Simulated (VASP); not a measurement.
# PbO (Fm-3m) in VASP: G0W0 quasiparticle levels with PBE

Aim: the G0W0 quasiparticle levels of PbO with PBE.

All numbers are computed with VASP 6.6.1; they aren't measurements. Logs are shortened: lines on timing, memory, paths and dates and some standing lists are left out, and cuts for length are marked.

**1. The cell of the first run**

Symmetry: Fm-3m, No. 225, cubic system. The conventional cell has a = 5.213 Å, b = 5.213 Å, c = 5.213 Å, α = 90.00°, β = 90.00°, γ = 90.00°. Within 3.4 Å of Pb (site symmetry m-3m) lie 6 O at 2.61 Å. Within 3.4 Å of O (site symmetry m-3m) lie 6 Pb at 2.61 Å.

**2. G0W0 quasiparticle levels, PBE**

POSCAR reads:

```
PbO
1.0
    0.0000000000      2.6065174968      2.6065174968
    2.6065174968      0.0000000000      2.6065174968
    2.6065174968      2.6065174968      0.0000000000
Pb O
1 1
Direct
    0.0000000000      0.0000000000      0.0000000000
    0.5000000000      0.5000000000      0.5000000000
```

INCAR.step1 reads:

```
PREC     = Accurate       # precision mode
ENCUT    = 500            # plane-wave cutoff, eV
EDIFF    = 1E-8           # SCF threshold, eV
ISMEAR   = 0              # smearing method
SIGMA    = 0.01           # smearing width, eV
LREAL    = F              # projectors in reciprocal space
LASPH    = T              # aspherical terms in the spheres
NELM     = 100            # most SCF steps
ALGO     = Normal         # electronic algorithm
LWAVE    = T              # write WAVECAR
LCHARG   = F              # write CHGCAR
GGA      = PE             # functional
```

INCAR.step2 reads:

```
PREC     = Accurate       # precision mode
ENCUT    = 500            # plane-wave cutoff, eV
EDIFF    = 1E-8           # SCF threshold, eV
ISMEAR   = 0              # smearing method
SIGMA    = 0.01           # smearing width, eV
LREAL    = F              # projectors in reciprocal space
LASPH    = T              # aspherical terms in the spheres
NELM     = 1              # most SCF steps
ALGO     = Exact          # electronic algorithm
LWAVE    = T              # write WAVECAR
LCHARG   = F              # write CHGCAR
GGA      = PE             # functional
NBANDS   = 71             # bands
LOPTICS  = T              # frequency-dependent dielectric function
ISTART   = 1
```

INCAR.step3 reads:

```
PREC     = Accurate       # precision mode
ENCUT    = 500            # plane-wave cutoff, eV
EDIFF    = 1E-8           # SCF threshold, eV
ISMEAR   = 0              # smearing method
SIGMA    = 0.01           # smearing width, eV
LREAL    = F              # projectors in reciprocal space
LASPH    = T              # aspherical terms in the spheres
ALGO     = EVGW0          # electronic algorithm
LWAVE    = F              # write WAVECAR
LCHARG   = F              # write CHGCAR
GGA      = PE             # functional
NELMGW   = 1            
NBANDS   = 71             # bands
ENCUTGW  = 80.0           # cutoff of the response function
NOMEGA   = 48             # frequency points
PRECFOCK = Fast         
ISTART   = 1            
NBANDSGW = 19
```

KPOINTS reads:

```
Automatic mesh
0
Gamma
  4 4 4
```

Potentials or basis: VASP PAW PBE potentials, release 64 (Pb_d_GW, O_GW).

Command:

```
> cat potpaw_PBE.64/Pb_d_GW/POTCAR potpaw_PBE.64/O_GW/POTCAR > POTCAR
> cp INCAR.step1 INCAR
> mpirun -np 1 vasp_std > vasp.out
> cp INCAR.step2 INCAR
> mpirun -np 1 vasp_std > vasp.out
> cp INCAR.step3 INCAR
> mpirun -np 1 vasp_std > vasp.out
```

OUTCAR:

```text
PREC = Accurate
   ENCUT = 500
   EDIFF = 1E-8
   ISMEAR = 0
   LREAL = F
   LASPH = T
   GGA = PE
   NELMGW = 1
   ENCUTGW = 80.0
   PRECFOCK = Fast
   ISTART = 1

 ion  position               nearest neighbor table
   1  0.000  0.000  0.000-
   2  0.500  0.500  0.500-

  LATTYP: Found a face centered cubic cell.
 ALAT       =     5.2130349936

  Lattice vectors:

 A1 = (   0.0000000000,   2.6065174968,   2.6065174968)
 A2 = (   2.6065174968,   0.0000000000,   2.6065174968)
 A3 = (   2.6065174968,   2.6065174968,   0.0000000000)

Analysis of symmetry for initial positions (statically):
=====================================================================
 Subroutine PRICEL returns:
 Original cell was already a primitive cell.

 Routine SETGRP: Setting up the symmetry group for a
 face centered cubic supercell.

 Subroutine GETGRP returns: Found 48 space group operations
 (whereof 48 operations were pure point group operations)
 out of a pool of 48 trial point group operations.

The static configuration has the point symmetry O_h .

Analysis of symmetry for dynamics (positions and initial velocities):
=====================================================================
 Subroutine PRICEL returns:
 Original cell was already a primitive cell.

 Routine SETGRP: Setting up the symmetry group for a
 face centered cubic supercell.

 Subroutine GETGRP returns: Found 48 space group operations
 (whereof 48 operations were pure point group operations)
 out of a pool of 48 trial point group operations.

The dynamic configuration has the point symmetry O_h .

 Subroutine INISYM returns: Found 48 space group operations
 (whereof 48 operations are pure point group operations),
 and found     1 'primitive' translations

----------------------------------------------------------------------------------------

                                     Primitive cell

  volume of cell :      35.4170

  direct lattice vectors                    reciprocal lattice vectors
     0.000000000  2.606517497  2.606517497    -0.191826834  0.191826834  0.191826834
     2.606517497  0.000000000  2.606517497     0.191826834 -0.191826834  0.191826834
     2.606517497  2.606517497  0.000000000     0.191826834  0.191826834 -0.191826834

  length of vectors
     3.686172395  3.686172395  3.686172395     0.332253823  0.332253823  0.332253823

  position of ions in fractional coordinates (direct lattice)
     0.000000000  0.000000000  0.000000000
     0.500000000  0.500000000  0.500000000

  ion indices of the primitive-cell ions
   primitive index   ion index
                 1           1
                 2           2

----------------------------------------------------------------------------------------

 KPOINTS: Automatic mesh

Automatic generation of k-mesh.
 Grid dimensions read from file:
 generate k-points for:    4    4    4

 Generating k-lattice:

  Cartesian coordinates                     Fractional coordinates (reciprocal lattice)
    -0.047956709  0.047956709  0.047956709     0.250000000  0.000000000  0.000000000
     0.047956709 -0.047956709  0.047956709     0.000000000  0.250000000  0.000000000
     0.047956709  0.047956709 -0.047956709     0.000000000  0.000000000  0.250000000

  Length of vectors
     0.083063456  0.083063456  0.083063456

  Shift w.r.t. Gamma in fractional coordinates (k-lattice)
     0.000000000  0.000000000  0.000000000

 Subroutine IBZKPT returns following result:
 ===========================================

 Found      8 irreducible k-points:

 Following reciprocal coordinates:
            Coordinates               Weight
  0.000000  0.000000  0.000000      1.000000
  0.250000  0.000000  0.000000      8.000000
  0.500000  0.000000  0.000000      4.000000
  0.250000  0.250000  0.000000      6.000000
  0.500000  0.250000  0.000000     24.000000
 -0.250000  0.250000  0.000000     12.000000
  0.500000  0.500000  0.000000      3.000000
 -0.250000  0.500000  0.250000      6.000000
   k-points           NKPTS =      8   k-points in BZ     NKDIM =     64   number of bands    NBANDS=     71
   number of dos      NEDOS =    301   number of ions     NIONS =      2
   total plane-waves  NPLWV =  21952
   dimension x,y,z NGX =    28 NGY =   28 NGZ =   28
   dimension x,y,z NGXF=    56 NGYF=   56 NGZF=   56
   ions per type =               1   1
   NGX,Y,Z   is equivalent  to a cutoff of  12.63, 12.63, 12.63 a.u.
   NGXF,Y,Z  is equivalent  to a cutoff of  25.26, 25.26, 25.26 a.u.
 SYSTEM =  unknown system
   PREC   = accura    normal or accurate (medium, high low for compatibility)
   ISTART =      1    job   : 0-new  1-cont  2-samecut
   ICHARG =      0    charge: 1-file 2-atom 10-const
   ISPIN  =      1    spin polarized calculation?
   LNONCOLLINEAR =      F non collinear calculations
   LSORBIT =      F    spin-orbit coupling
   LASPH  =      T    aspherical Exc in radial PAW
   ENCUT  =  500.0 eV  36.75 Ry    6.06 a.u.   6.72  6.72  6.72*2*pi/ulx,y,z
   NELM   =     60;   NELMIN=  2; NELMDL=  0     # of ELM steps
   EDIFF  = 0.1E-07   stopping-criterion for ELM
   LREAL  =      F    real-space projection
   EDIFFG = 0.1E-06   stopping-criterion for IOM
   NSW    =      0    number of steps for IOM
   IBRION =     -1    ionic relax: 0-MD 1-quasi-New 2-CG
   NFREE  =      0    steps in history (QN), initial steepest desc. (CG)
   ISIF   =      0    stress and relaxation
   ISYM   =      3    0-nonsym 1-usesym 2-fastsym
   POTIM  = 0.5000    time-step for ionic-motion
   TEBEG  =    0.0;   TEEND  =   0.0 temperature during run
   PSTRESS=    0.0 pullay stress
   NELECT =      22.0000    total number of electrons
   NUPDOWN=      -1.0000    fix difference up-down
   EMIN   =  10.00;   EMAX   =-10.00  energy-range for DOS
   EFERMI =   0.00;   METHOD = LEGACY
   ISMEAR =     0;   SIGMA  =   0.01  broadening in eV -4-tet -1-fermi 0-gaus
   EFERMI_NEDOS =   21; number of points for ismear=-14 and -15
   IALGO  =     38    algorithm
   IMIX   =      4    mixing-type and parameters
     AMIX     =   0.40;   BMIX     =  1.00
     AMIX_MAG =   1.60;   BMIX_MAG =  1.00
  volume/ion in A,a.u.               =      17.71       119.50
  Fermi-wavevector in a.u.,A,eV,Ry     =   1.396835  2.639635 26.546977  1.951148
  Thomas-Fermi vector in A             =   2.520150
   LORBIT       =      0    0 simple, 1 ext, 2 COOP (PROOUT), +10 PAW based schemes
   GGA     = PE    functional components
   LHFCALC =     T    Hartree Fock is set to
   PRECFOCK=fast      Normal, Fast or Accurate (Low or Medium for compatibility)
   ENCUT4O =  -1.0   cutoff for four orbital integrals eV
   NKREDX  =     1    reduce k-point grid by
   NKREDY  =     1    reduce k-point grid by
   NKREDZ  =     1    reduce k-point grid by
   AEXX    =    1.0000 exact exchange contribution
   HFSCREEN=    0.0000 screening length (either q_TF or 0.3 A-1)
   HFSCREENC=   0.0000 screening length for correlation (either q_TF or 0.3 A-1)
   ENCUTFOCK=  -1.0 apply spherical cutoff to Coloumb kernel
   IVDW    =     0    specifies the selected vdW correction
   LEPSILON=     F    determine dielectric tensor
   LRPA    =     F    only Hartree local field effects (RPA)
   LRPAFORCE           =     F    calculate RPA forces
   ENCUTGW             =  80.0    cutoff for response function in eV
   ENCUTGWSOFT         =  64.0    soft cutoff for Coulomb kernel in GW response function in eV
   ENCUTLF             =  -1.0    cutoff for local field effects
   NELMGW              =     1    number of iterations in solving QP/BSE equation
   NELMHF              =     1    number of iterations in the inner HF iteration
   NKREDLFX            =     1    NKREDLFY  =   1   NKREDLFZ  =   1
 non-spin polarized calculation
 Gauss-broadening in eV      SIGMA  =   0.01
  energy-cutoff  :      500.00
  volume of cell :       35.42
 maximum number of plane-waves:       934
 NGX is ok and might be reduce to    28
  NGX = 16; NGY = 16; NGZ = 16
   NGX = 13   NGY = 13   NGZ = 13
 maximum number of plane-waves:        64
 NGX is ok and might be reduce to    14

 QP shifts <psi_nk| G(iteration)W_0 |psi_nk>: iteration 1
 for sc-GW calculations column KS-energies equals QP-energies in previous step
 and V_xc(KS)=  KS-energies - (<T + V_ion + V_H > + <T+V_H+V_ion>^1  + <V_x>^1)

 k-point   1 :       0.0000    0.0000    0.0000
  band No.  KS-energies  QP-energies   sigma(KS)   V_xc(KS)     V^pw_x(r,r')   Z            occupation Imag(sigma)

      1    -135.3647    -163.1407     -29.3388       5.4430     -36.1737       0.7986       2.0000       1.1091
      2     -14.2201     -16.2275     -20.6889     -18.0410     -29.3185       0.7581       2.0000       2.6501
      3     -12.7843     -21.6234     -20.6657      -9.8430     -25.1922       0.8167       2.0000       1.0049
      4     -12.7843     -21.6234     -20.6657      -9.8430     -25.1922       0.8167       2.0000       1.0049
      5     -12.7843     -21.6234     -20.6657      -9.8430     -25.1922       0.8167       2.0000       1.0049
      6     -12.6595     -21.5710     -20.7991      -9.8873     -25.3967       0.8167       2.0000       1.0165
[... 11 lines left out ...]
     18      15.0199      15.0999      -8.4255      -8.5189      -3.9015       0.8557       0.0000      -0.9273
     19      17.5557      18.0675      -9.4192     -10.0023      -4.6594       0.8778       0.0000      -1.1368

 k-point   2 :       0.2500    0.0000    0.0000
  band No.  KS-energies  QP-energies   sigma(KS)   V_xc(KS)     V^pw_x(r,r')   Z            occupation Imag(sigma)

      1    -135.3647    -163.1525     -29.3389       5.4428     -36.1738       0.7989       2.0000       1.1092
      2     -13.9178     -15.8734     -21.1549     -18.5503     -29.8603       0.7508       2.0000       2.5941
      3     -12.7870     -21.6081     -20.6486      -9.8558     -25.1872       0.8173       2.0000       1.0176
      4     -12.7621     -21.6154     -20.6964      -9.8641     -25.2513       0.8173       2.0000       1.0211
      5     -12.7621     -21.6154     -20.6964      -9.8641     -25.2513       0.8173       2.0000       1.0211
      6     -12.6570     -21.5675     -20.8028      -9.8934     -25.3879       0.8168       2.0000       1.0217
[... 11 lines left out ...]
     18      18.5616      19.4150      -8.7320      -9.7140      -3.8106       0.8690       0.0000      -1.2613
     19      21.0845      22.2299      -9.9268     -11.2515      -4.8477       0.8646       0.0000      -1.4203
[... 96 lines left out ...]
      1    -135.3648    -163.1585     -29.3391       5.4413     -36.1738       0.7991       2.0000       1.1093
      2     -14.3361     -18.4291     -20.9815     -15.6596     -28.5358       0.7691       2.0000       2.1734
      3     -12.8820     -21.6555     -20.5474      -9.8173     -25.0821       0.8177       2.0000       1.0233
      4     -12.5866     -21.5384     -20.8479      -9.8735     -25.3622       0.8157       2.0000       0.9845
      5     -12.5866     -21.5384     -20.8479      -9.8735     -25.3622       0.8157       2.0000       0.9845
      6     -12.5790     -21.5305     -20.8711      -9.8981     -25.4650       0.8158       2.0000       1.0102
[... 11 lines left out ...]
     18      23.4435      24.5649      -8.5169      -9.7956      -3.5672       0.8770       0.0000      -1.3737
     19      24.3472      25.7514      -8.7755     -10.3797      -3.7744       0.8753       0.0000      -1.3838

 k-point   8 :      -0.2500    0.5000    0.2500
  band No.  KS-energies  QP-energies   sigma(KS)   V_xc(KS)     V^pw_x(r,r')   Z            occupation Imag(sigma)

      1    -135.3645    -163.1382     -29.3391       5.4439     -36.1737       0.7985       2.0000       1.1093
      2     -14.1655     -18.1342     -21.1190     -15.9434     -28.7382       0.7668       2.0000       2.1709
      3     -12.7425     -21.5940     -20.6828      -9.8451     -25.2096       0.8167       2.0000       1.0076
      4     -12.7425     -21.5940     -20.6828      -9.8451     -25.2096       0.8167       2.0000       1.0076
      5     -12.6565     -21.5646     -20.8113      -9.9188     -25.4343       0.8178       2.0000       1.0502
      6     -12.5865     -21.5360     -20.8479      -9.8734     -25.3622       0.8155       2.0000       0.9846
[... 11 lines left out ...]
     18      20.6066      21.3620     -10.1085     -10.9820      -5.2692       0.8648       0.0000      -1.2219
     19      23.0790      24.2052      -8.2567      -9.5451      -3.2837       0.8741       0.0000      -1.3373
```

It took 66 s on 1 thread of Intel Xeon 6975P-C (Granite Rapids), shared host; peak memory 0.33 GiB.

What came out:

* Quasiparticle gap: 1.18 eV
* Least direct quasiparticle gap: 1.18 eV
* Band gap of the starting levels on the mesh: 0.50 eV
* Least direct gap of the starting levels on the mesh: 0.50 eV

Caveat: the k points lie up to 0.52 Å⁻¹ apart; screening cutoff and mesh are small and nothing is extrapolated, so the quasiparticle values aren't converged; spin-orbit coupling is left out, which moves the levels of the heavy elements.

Follow-up:

The output of the VASP run above holds a warning:

```
Automatic setting of frequency mesh for GW failed. Frequency mesh
properly not suitable for determining QP energies. Consider
increasing number of kpoints.
```

The frequency grid, with NOMEGA = 48 and OMEGAMAX left to VASP, is too coarse for a Kohn–Sham gap of 0.50 eV. The warning speaks of k-points, but it appears when OMEGAMAX/NOMEGA is more than about half the Kohn–Sham gap, and a denser frequency grid ends it on the same k mesh.

The run was repeated with these lines in the INCAR, and nothing else changed:

```
NOMEGA = 144
OMEGAMAX = 30
```

The warning no longer appears. A third run, with NOMEGA = 240, tests whether that is enough.

|  | first run | second run | third run |
| --- | --- | --- | --- |
| quasiparticle gap (eV) | 1.18 | 0.83 | 0.82 |
| least direct quasiparticle gap (eV) | 1.18 | 1.02 | 1.01 |

The coarse grid made the gap 0.35 eV wider than the second run's. Refining further moves it by only 0.01 eV, so about 0.82 eV is the value to keep from these settings. The k mesh, the bands and the response cutoff are unchanged, so this says nothing about their convergence.

All runs used VASP 6.6.1, the later ones in a build with local bug fixes that don't change this comparison. The second took 90 s on one core of an Intel Xeon 6975P-C, on a shared host.
